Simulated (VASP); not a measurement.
# SnO2 (R-3m) in VASP: further runs, part 2 of 2

VASP 6.6.1. The steps go on from the part before.

### Step 6. Relaxation of cell and atoms, PBE, target pressure 10 GPa, at which the enthalpy is minimised

File INCAR:

```
SYSTEM = SnO2
PREC     = Accurate       ! precision mode
ENCUT    = 600            ! plane-wave cutoff, eV
EDIFF    = 1E-6           ! SCF threshold, eV
ISMEAR   = -1             ! smearing method
SIGMA    = 0.05           ! smearing width, eV
LREAL    = .False.        ! projectors in reciprocal space
LASPH    = .True.         ! aspherical terms in the spheres
NELM     = 100            ! most SCF steps
ALGO     = Fast           ! electronic algorithm
ISIF     = 3              ! what is computed and relaxed
LWAVE    = .False.        ! write WAVECAR
LCHARG   = .False.        ! write CHGCAR
GGA      = PE             ! functional
IBRION   = 2              ! ionic algorithm
NSW      = 40             ! ionic steps
EDIFFG   = -0.01          ! ionic threshold
PSTRESS  = 100
```

File KPOINTS:

```
Automatic mesh
0
Gamma
  10 10 10
  0 0 0
```

File POSCAR:

```
SnO2
1.0
    1.6170930752      0.9336291223      4.8005925840
   -1.6170930752      0.9336291223      4.8005925840
    0.0000000000     -1.8672582446      4.8005925840
Sn O
1 2
Direct
    0.5000000000      0.5000000000      0.5000000000
    0.7628300000      0.7628300000      0.7628300000
    0.2371700000      0.2371700000      0.2371700000
```

Potentials or basis: VASP PAW PBE potentials, release 64 (Sn_d, O).

Started as:

```console
> cat potpaw_PBE.64/Sn_d/POTCAR potpaw_PBE.64/O/POTCAR > POTCAR
> mpirun -np 1 vasp_std > vasp.out
```

OUTCAR:

```text
SYSTEM = SnO2
   PREC = Accurate
   ENCUT = 600
   EDIFF = 1E-6
   ISMEAR = -1
   LREAL = .False.
   LASPH = .True.
   NELM = 100
   ISIF = 3
   GGA = PE
   IBRION = 2
   NSW = 40
   EDIFFG = -0.01
   PSTRESS = 100

 ion  position               nearest neighbor table
   1  0.500  0.500  0.500-   3 2.13   3 2.13   2 2.13   2 2.13   3 2.13   2 2.13
   2  0.763  0.763  0.763-   1 2.13   1 2.13   1 2.13
   3  0.237  0.237  0.237-   1 2.13   1 2.13   1 2.13

  LATTYP: Found a trigonal (rhomboedric) cell.
 ALAT       =     5.1509554948
 COS(alpha) =     0.8028828391

  Lattice vectors:

 A1 = (   1.6170930752,   0.9336291223,   4.8005925840)
 A2 = (  -1.6170930752,   0.9336291223,   4.8005925840)
 A3 = (   0.0000000000,  -1.8672582446,   4.8005925840)

Analysis of symmetry for initial positions (statically):
[... 778 lines left out ...]
  energy  without entropy=      -18.1317317145  energy(sigma->0) =      -18.13173171

  enthalpy is  TOTEN    =       -15.5775384468 eV   P V=        2.5541932677

[... ionic steps 4 to 23 ...]

--------------------------------------- Ionic step       24  -------------------------------------------

 number of electron      26.0000000 magnetization

------------------------ aborting loop because EDIFF is reached ----------------------------------------
[... 73 lines left out ...]
--------------------------------------- Ionic step       26  -------------------------------------------

 number of electron      26.0000000 magnetization

 Free energy of the ion-electron system (eV)
  ---------------------------------------------------
  ext. energy  EPLUGINS =         0.00000000
  ---------------------------------------------------
  free energy    TOTEN  =       -18.03839354 eV

  energy without entropy =      -18.03839350  energy(sigma->0) =      -18.03839352

 E-fermi :   7.2214     XC(G=0): -11.4229

 val. band max:        6.5539219732   @ k =   0.0000   0.0000   0.0000
 cond. band min:       7.7797674199   @ k =   0.0000   0.0000   0.0000
 fundamental gap:      1.2258454467
 Fermi energy:         7.2213550521

 k-point     1 :       0.0000    0.0000    0.0000
  band No.  band energies     occupation
      1     -13.9911      2.00000
      2     -13.7101      2.00000
      3     -13.7101      2.00000
      4     -13.5190      2.00000
      5     -13.5190      2.00000
      6     -12.3440      2.00000
[... 505 lines left out ...]
  energy  without entropy=      -18.0383934959  energy(sigma->0) =      -18.03839352

  enthalpy is  TOTEN    =       -15.8499337435 eV   P V=        2.1884597934

 reached required accuracy - stopping structural energy minimisation
```

OSZICAR:

```text
N       E                     dE             d eps       ncg     rms          rms(c)
DAV:   1     0.264105078185E+03    0.26411E+03   -0.15659E+04  3996   0.244E+03
[... 249 lines left out ...]
  25 F= -.15849902E+02 E0= -.15849902E+02  d E =-.529442E-04
       N       E                     dE             d eps       ncg     rms          rms(c)
DAV:   1    -0.180384391741E+02    0.10308E-02   -0.18514E-02  3992   0.134E+00    0.616E-02
RMM:   2    -0.180384022759E+02    0.36898E-04   -0.35770E-04  4435   0.201E-01    0.255E-02
RMM:   3    -0.180383936785E+02    0.85974E-05   -0.54601E-05  4631   0.956E-02    0.989E-03
RMM:   4    -0.180383928789E+02    0.79965E-06   -0.12053E-05  4689   0.427E-02    0.197E-03
RMM:   5    -0.180383935369E+02   -0.65799E-06   -0.36722E-06  3298   0.212E-02
  26 F= -.15849934E+02 E0= -.15849934E+02  d E =-.313952E-04
```

CONTCAR:

```text
SnO2
   1.00000000000000
     1.6259567003879034    0.9387465387575822    3.8286051513910881
    -1.6259567003879034    0.9387465387575822    3.8286051513910881
     0.0000000000000000   -1.8774930775151644    3.8286051513910881
  Sn              O
     1     2
Direct
     0.5000000000000000    0.5000000000000000    0.5000000000000000
     0.7504237789390966    0.7504237789390966    0.7504237789390966
     0.2495762210609034    0.2495762210609034    0.2495762210609034

  0.00000000E+00  0.00000000E+00  0.00000000E+00
  0.00000000E+00  0.00000000E+00  0.00000000E+00
  0.00000000E+00  0.00000000E+00  0.00000000E+00
```

Run time: 43 min. Hardware: 1 thread of Intel Xeon 6975P-C (Granite Rapids), shared host; peak memory 0.37 GiB.

Results:

```
Free energy                                            : -18.0384 eV
Relaxed volume                                         : 11.69 Å³/atom
Relaxed cell                                           : a = 4.264 Å, b = 4.264 Å, c = 4.264 Å, α = 44.83°, β = 44.83°, γ = 44.83°
Space group after relaxing (to 0.05 Å)                 : R-3m (No. 166)
Energy change on relaxing (the enthalpy is what falls) : +55.2 meV/atom
Ionic steps                                            : 26
Pressure after relaxing                                : 9.9 GPa
Largest force after relaxing                           : 0.004 eV/Å
Band gap on the k mesh                                 : 1.23 eV, direct
```

Forces in eV/Å, atoms in the order of the input:
```
Sn   0.000  0.000  0.000
O    0.000  0.000  0.004
O    0.000  0.000 -0.004
```

The path:
```tsv
step	energy change (eV)	largest force (eV/Å)	pressure (GPa)	volume (Å³)
1	0.0000	0.0841	-0.21	43.49
2	0.4042	1.7797	26.74	37.93
3	0.0723	0.6417	9.70	40.92
4	0.0698	0.5589	9.82	39.98
5	0.1029	0.3011	11.31	37.14
6	0.6135	0.8183	27.97	31.40
7	0.1676	0.4933	15.16	35.73
8	0.3215	0.0568	20.36	33.44
9	0.2231	0.3555	17.29	34.69
10	0.1629	0.2658	9.62	35.22
11	0.1665	0.1899	10.53	35.15
12	0.1594	0.1352	10.29	35.22
13	0.1449	0.0042	9.49	35.42
14	0.1514	0.0445	10.05	35.31
15	0.1547	0.0643	10.41	35.26
16	0.1524	0.0491	10.24	35.29
17	0.1541	0.0485	10.16	35.26
18	0.1594	0.0457	10.23	35.17
19	0.1710	0.0362	10.22	34.98
20	0.1673	0.0385	10.26	35.04
21	0.1609	0.0210	9.30	35.14
22	0.1646	0.0145	9.97	35.08
23	0.1643	0.0119	9.84	35.08
24	0.1645	0.0136	9.81	35.08
25	0.1645	0.0141	9.86	35.08
26	0.1656	0.0035	9.91	35.06
```

Final structure:
```
Sn O
1.0
     1.62596    0.93875    3.82861
    -1.62596    0.93875    3.82861
     0.00000   -1.87749    3.82861
Sn O
1 2
Direct
  0.50000 0.50000 0.50000
  0.75042 0.75042 0.75042
  0.24958 0.24958 0.24958
```

Levels at points of the mesh, in eV from the valence-band top:
| k point | band 10 | band 11 | band 12 | band 13 | band 14 | band 15 | band 16 | band 17 |
| --- | --- | --- | --- | --- | --- | --- | --- | --- |
| (0.00, 0.00, 0.00) | -1.74 | -1.70 | -1.70 | 0.00 | 1.23 | 5.12 | 10.05 | 10.05 |
| (0.50, 0.00, 0.00) | -3.46 | -2.51 | -1.69 | -1.48 | 5.33 | 8.04 | 9.65 | 12.70 |
| (0.50, 0.50, 0.00) | -4.13 | -0.93 | -0.61 | -0.07 | 4.39 | 6.70 | 10.78 | 11.12 |
| (0.50, 0.50, 0.50) | -2.23 | -2.23 | -1.37 | -1.37 | 4.00 | 6.13 | 11.02 | 11.02 |

Caveat: the cell is relaxed towards a set pressure, so the enthalpy falls and the energy may rise; the volume moved by over 15 % at a fixed basis, so the end points are rough; spin-orbit coupling is left out, which moves the levels of the heavy elements. A k mesh can miss the band edges.
